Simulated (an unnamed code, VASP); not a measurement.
# SnSe2 in two plane-wave programs, part 2 of 2

One calculation is typed for both programs; each brings its own data sets. How far apart do they land? The cell is taken from a series of runs on this material, whose earlier steps may have relaxed, scaled, displaced or heated it; both programs get it as it stands.

VASP 6.6.1 and the unnamed code.

So far: The structure; VASP: G0W0 gap, LDA.

### 3. The unnamed code: G0W0 gap, LDA

Level of this step: the unnamed code beside VASP: G0W0 on Kohn-Sham DFT, plane waves, LDA (unnamed code).

The unnamed code runs on its PAW soft_1 files.

The same cell, functional (in two slightly different forms) and mesh now go to the unnamed code, which takes its cutoff from its data sets.

Input file input.yaml:

```yaml
crystal:
  lattice:
    - [3.811, 0.0, 0.0]
    - [-1.9055, 3.3004228138, 0.0]
    - [0.0, 0.0, 6.136]
  atoms:
    - { symbol: Sn, position: [0.0, 0.0, 0.0] }
    - { symbol: Se, position: [0.3333333333, 0.6666666667, 0.2614399677] }
    - { symbol: Se, position: [0.6666666667, 0.3333333333, 0.7385600323] }
kpoints:
  mp_grid: { grid: [6, 6, 4] }
hamiltonian:
  xc: lda
  pseudopotentials: { kind: paw, paw: { folder: soft_1 }, xc_functional: pbe }
scf:
  occupations: { method: fixed }
gw:
  n_empty_bands: 175
  ecut_chi: 100
  qp_bands: [v2, c2]
  qp_kpoints: band_edges
  screening: { model: contour_deformation }
```

Run with:

```bash
$ dft run input.yaml --threads 2 --pin off --max-ram 92160MiB --backend cuda --events-out ev --progress --plain --runs-dir out --devices 1 --max-vram 13GiB
```

Numbers of over 12 decimals in the logs are rounded to 6 here.

Output:

```text
GPUs: using 1 of 1 available (devices: 1).
Engine: dft, x86_64-unknown-linux-gnu
Pseudopotentials: kind: paw
Pseudopotential: Sn, paw, valence charge 14, recommended cutoff 420 eV (normal), soft_1/Sn.paw
Pseudopotential: Se, paw, valence charge 16, recommended cutoff 420 eV (normal), soft_1/Se.paw
Functional definition: SPW92
  exchange = slater_x
  correlation = pw_c
device memory: the entry about to start is reckoned to put 0.9 GiB on a device that reports 56.3 GiB free (of which the cap on the GPU budget leaves the run 13.0 GiB)
GPU FFT provider: cuFFT
GPU libraries: cuBLAS 13.8.2, cuFFT 12.4.0, cuSOLVER 12.3.4
Crystal: 3 atoms, lattice volume = 77.178 Å³
Basis set: ecut = 420 eV, 1485 PW (Γ)
Bands: 28, of which v1, the nominal top of the filled ones, is band 23 counted from 1 (22 counted from 0)
Symmetry: 12 space group operations
Space group: P-3m1 (ITA 164), of the structure as read, at distance tolerance 4.3e-5 Å
k-points: 24 of 144
Non-local potential: Sn, projectors of the file, l = 0: 2, l = 1: 2, l = 2: 2, l = 3: 1
Non-local potential: Se, projectors of the file, l = 0: 2, l = 1: 2, l = 2: 3, l = 3: 1
PAW form: soft (Blöchl's): semilocal exchange-correlation on the pseudo side does not see the compensation charge
PAW frozen core: Sn, regenerated for the run's functional, and the local potential with it (the file was generated under x = pbe(κ = 0.804, μ = 0.219515), c = pbe(β = 0.066725))
PAW frozen core: Se, regenerated for the run's functional, and the local potential with it (the file was generated under x = pbe(κ = 0.804, μ = 0.219515), c = pbe(β = 0.066725))
PAW one-centre angular grid: Sn, 590 points (default); XC on 64 Gauss nodes
PAW one-centre angular grid: Se, 590 points (default); XC on 64 Gauss nodes
Initial density: superposition of atomic densities (chi_scale 0.1, normalization cell, long waves kept (reshape's long-wave potential 0.10 eV rms))
Initial wavefunctions: pseudopotential atomic-orbital guess
GPU buffer pool allocated for 32805 grid points (all kernels)
GPU transforms: local potential and band sums: pruned to the plane-wave sphere, on 25×25×45
Functional: x = slater, c = lda
SCF iter   1: F=—  HF=-16647.544368 eV  |F-HF|=—  |Δ(HF+E_count)|=         —  Δρ=3.06e-2  dr2=1.76e0  ethr=3.10e-3  ⟨swp⟩=5.0  Hψ=2478  notcnv=0  defer=67
preconditioner: auto → Resta (q_TF=auto, 2.503 Å⁻¹)  ε∞=4.0  [insulator: Δε(μ)=0.469 eV  Ē_g=9.745 eV  n_scr=22 (ndim 8)  ℏωp=16.9 eV  f_vac=0.027  ε∞_Penn≈4.0]
SCF iter   2: F=—  HF=-16647.141962 eV  |F-HF|=—  |Δ(HF+E_count)|=   4.02e-1  Δρ=1.48e-2  dr2=2.26e-1  ethr=3.10e-3  ⟨swp⟩=2.0  Hψ=982  notcnv=0  defer=28
SCF iter   3: F=—  HF=-16647.074596 eV  |F-HF|=—  |Δ(HF+E_count)|=   6.74e-2  Δρ=4.79e-3  dr2=1.55e-2  ethr=4.90e-4  ⟨swp⟩=2.0  Hψ=811  notcnv=0  defer=67
SCF iter   4: F=—  HF=-16647.070545 eV  |F-HF|=—  |Δ(HF+E_count)|=   4.05e-3  Δρ=9.66e-4  dr2=1.08e-3  ethr=3.38e-5  ⟨swp⟩=2.0  Hψ=1252  notcnv=0  defer=69
SCF iter   5: F=—  HF=-16647.070226 eV  |F-HF|=—  |Δ(HF+E_count)|=   3.20e-4  Δρ=4.26e-4  dr2=1.32e-4  ethr=2.36e-6  ⟨swp⟩=2.0  Hψ=1248  notcnv=0  defer=69
SCF iter   6: F=—  HF=-16647.070270 eV  |F-HF|=—  |Δ(HF+E_count)|=   4.45e-5  Δρ=1.01e-4  dr2=9.02e-6  ethr=2.88e-7  ⟨swp⟩=3.0  Hψ=1240  notcnv=0  defer=57
SCF iter   7: F=—  HF=-16647.070273 eV  |F-HF|=—  |Δ(HF+E_count)|=   3.25e-6  Δρ=2.64e-5  dr2=4.82e-7  ethr=1.96e-8  ⟨swp⟩=2.0  Hψ=984  notcnv=0  defer=24
SCF iter   8: F=-16647.070274 eV  HF=-16647.070274 eV  |F-HF|=8.75e-9  |Δ(HF+E_count)|=   4.03e-7  Δρ=4.76e-6  dr2=3.12e-8  ethr=2.17e-10  ⟨swp⟩=9.1  Hψ=2785  notcnv=0
SCF 1 converged in 8 iterations: F = -16647.070274 eV  dr2 = 3.12e-8
  greatest PAW one-centre occupation: 1.000 electrons in one spin orbital (limit 2), on the Se atom at site 1 (counted from 0), in its partial waves of l = 2
device memory: the entry about to start is reckoned to put 0.9 GiB (of the 1.0 GiB reckoned in all, the device holds 0.1 GiB already) on a device that reports 56.5 GiB free (of which the cap on the GPU budget leaves the run 12.9 GiB)
NSCF: frozen V_eff on 24 k-points, pencils in batches of 32, up to order 112
the band table was solved once the SCF had ended and its energy, with any forces and stress, was formed, with the checks that follow a solve (3069 applications of the Hamiltonian). They found nothing against the state; the energy, forces and stress were not computed again (output.eigenvalues in the input reference)
device memory: the entry about to start is reckoned to put 2.7 GiB on a device that reports 57.4 GiB free (of which the cap on the GPU budget leaves the run 13.0 GiB)
NSCF: frozen V_eff on 24 k-points
G₀W₀ screening: q 1/24
[... further progress lines ...]
SCF converged after 8 iterations
Free energy (F): -16647.070274 eV
Harris-Foulkes:  -16647.070274 eV  (|F-HF|=8.75e-9)
Internal energy: -16647.070274 eV  (E = F + TS)
E sigma→0 (E₀):  -16647.070274 eV
Fermi energy:    7.603472 eV
[...]
E_closure    = -0.000000  (closes the sum)
  Σ components = -16647.070274   (vs F -16647.070274, Δ=0.00e0)
--- Band table (eV; the first three rows and the last of 24) ---
  k-point 0: bands = [... 19 lower, 7.1014, 7.3256, 7.3256, 7.4853, 8.3691, 10.6284, 12.2038, 12.2038, ... 1 higher]
  k-point 1: bands = [... 19 lower, 7.0158, 7.0158, 7.4507, 7.4507, 9.4112, 10.6047, 12.0388, 12.0388, ... 1 higher]
  k-point 2: bands = [... 19 lower, 6.9641, 6.9641, 7.5434, 7.5434, 10.0754, 10.4723, 11.8834, 11.8834, ... 1 higher]
  k-point 23: bands = [... 19 lower, 3.4468, 3.8921, 7.2418, 7.2418, 9.7923, 11.7851, 11.7851, 13.3199, ... 1 higher]
--- G₀W₀: contour deformation, 7 samples at zero and on the imaginary axis and 2 off it, 144 q-points, 175 empty bands' worth ---
  eigenvalues of the whole cell's RPA ε∞ on this k-mesh (on a slab, of 1 + 4πα/V) = 13.5793, 17.0053, 17.0053; static W/v taken at q = 0 is 0.062381
  bands read: the sum over 198 bands ends inside a degenerate multiplet in 2 slots, whose members it reads at an even weight; the widest, k=0: bands 198 to 199 (counted from 1) at 1/2 each
  gw.qp_kpoints: band_edges: 19 of 24 stored k-points solved, in 1 pass; an edge of the gap read off the rows below is read off those points alone
    valence top: of the k-points left out ik 20 came nearest to being solved in a further pass, in band 23 (counted from 1, as in the quasiparticle table): it holds the edge there only if its correction is more favourable than any solved in that band by at least 0.523 eV; those differ by 0.050 eV
    conduction bottom: of the k-points left out ik 17 came nearest to being solved in a further pass, in band 24 (counted from 1, as in the quasiparticle table): it holds the edge there only if its correction is more favourable than any solved in that band by at least 0.708 eV; those differ by 0.194 eV
    ik  band        ε_KS         Σx   Σc(E_QP)       V_xc       Z   E_QP_lin       E_QP  E_QP is
     0    22      7.3256   -17.4898     1.6300   -15.7276  0.7155     7.1927     7.1934  root
     0    23      7.4853   -17.6410     1.6297   -15.8701  0.7253     7.3434     7.3440  root
     0    24      8.3691   -12.0163    -3.0718   -15.6318  0.7650     8.9199     8.9127  root
     0    25     10.6284    -8.2300    -4.0847   -12.7688  0.7692    11.0887    11.0824  root
     1    22      7.4507   -17.5218     1.5462   -15.8436  0.7205     7.3181     7.3187  root
     1    23      7.4507   -17.5218     1.5462   -15.8436  0.7205     7.3181     7.3187  root
     1    24      9.4112   -12.4067    -3.2442   -16.1384  0.7484     9.9068     9.8986  root
     1    25     10.6047    -8.5548    -4.0967   -13.1266  0.7675    11.0864    11.0798  root
     2    22      7.5434   -17.5777     1.4988   -15.9484  0.7227     7.4123     7.4129  root
     2    23      7.5434   -17.5777     1.4988   -15.9484  0.7227     7.4123     7.4129  root
     2    24     10.0754   -12.2991    -3.7071   -16.5172  0.7349    10.5941    10.5863  root
     2    25     10.4723    -8.5590    -4.0883   -13.1497  0.7716    10.9826    10.9747  root
     3    22      7.5559   -17.5177     1.5987   -15.7662  0.7248     7.4024     7.4031  root
     3    23      7.6009   -17.6219     1.5305   -15.9549  0.7236     7.4638     7.4643  root
     3    24      9.6964   -12.5324    -3.4398   -16.4548  0.7320    10.1853    10.1791  root
     3    25     11.2048    -8.4266    -4.2295   -13.1365  0.7672    11.6907    11.6851  root
     4    22      6.7415   -17.2440     1.8858   -15.1999  0.7058     6.5818     6.5831  root
     4    23      7.3687   -17.4887     1.6640   -15.6809  0.7176     7.2241     7.2249  root
     4    24      9.4140   -11.7887    -3.3731   -15.6171  0.7375     9.8740     9.8693  root
     4    25     11.7311    -8.9125    -4.3732   -13.7807  0.7608    12.2331    12.2260  root
     5    22      6.4618   -16.8739     1.9313   -14.7957  0.6942     6.3142     6.3150  root
     5    23      7.3656   -17.3697     1.6115   -15.6162  0.7175     7.2229     7.2236  root
     5    24      9.5988   -11.4967    -3.5488   -15.5071  0.7379    10.0666    10.0605  root
     5    25     11.7032    -9.3828    -4.3596   -14.2712  0.7637    12.2398    12.2319  root
[...]
21    22      5.8381   -16.4431     2.3922   -13.8903  0.6767     5.6775     5.6775  root
    21    23      5.8381   -16.4431     2.3922   -13.8903  0.6767     5.6775     5.6775  root
    21    24      8.4694   -10.6018    -3.1071   -14.0929  0.7487     8.8568     8.8533  root
    21    25     13.7541    -9.7284    -5.1489   -15.3710  0.6894    14.2511    14.2479  root
    23    22      7.2418   -17.3710     1.7014   -15.5006  0.7152     7.0713     7.0727  root
    23    23      7.2418   -17.3710     1.7014   -15.5006  0.7152     7.0713     7.0727  root
    23    24      9.7923   -11.9974    -3.8350   -16.2950  0.7085    10.2646    10.2550  root
    23    25     11.7851    -8.0368    -4.2539   -12.7314  0.7698    12.2316    12.2257  root
```

Run time: 28 s. Hardware: 1 × NVIDIA H100 80GB HBM3 (shared by up to 6 runs) with 2 threads of AMD EPYC 7R13 (Zen 3), shared host; peak memory 1.3 GiB.

### 4. Comparison

Known differences besides the potentials themselves: the two LDA forms differ slightly; fixed occupations in the unnamed code, narrow Gaussian smearing in VASP; the data sets hold 46 valence electrons in the unnamed code (on its PAW soft_1 files) and 26 in VASP; the cutoff is 420 eV in the unnamed code and 300 eV in VASP; VASP's log shows a relativistic correction to its local exchange, the unnamed code's none; the unnamed code integrates over frequency by contour deformation, VASP on a grid of NOMEGA points; the unnamed code's G0W0 levels solve the quasiparticle equation, VASP's are linearised. Total energies have different zeros and are not compared.

The two programs side by side:

| quantity | unnamed code | VASP | difference |
| --- | --- | --- | --- |
| G0W0 gap on the mesh (eV) | 1.07 | 1.08 | -0.01 |
| Kohn-Sham gap under it (eV) | 0.57 | 0.59 | -0.01 |

### 5. What came out

```yaml
difference_in_g0w0_gap_on_the_mesh_g0w0_gap_lda: -0.0071 eV
```

What this shows: The difference in G0W0 gap on the mesh is -0.0071 eV (G0W0 gap, LDA). The data sets hold unlike numbers of valence electrons (46 in the unnamed code and 26 in VASP), so part of the differences comes from the potentials. Such differences can come from data sets, numerical settings and the points named under the comparisons, not from the functional's error against experiment.

[Lines on the potential files, build, host, timing and source positions are cut from VASP's logs without a mark.]

[Logs are printed without paths, hosts, clocks, repeated set-up lines and the standing remarks that a program may print on its own settings, such as how far it seeks lower states.]

[Hosts, paths, dates, database ids (printed as entryN), source tags and the programs' standing remarks are cut or masked in the printed files.]
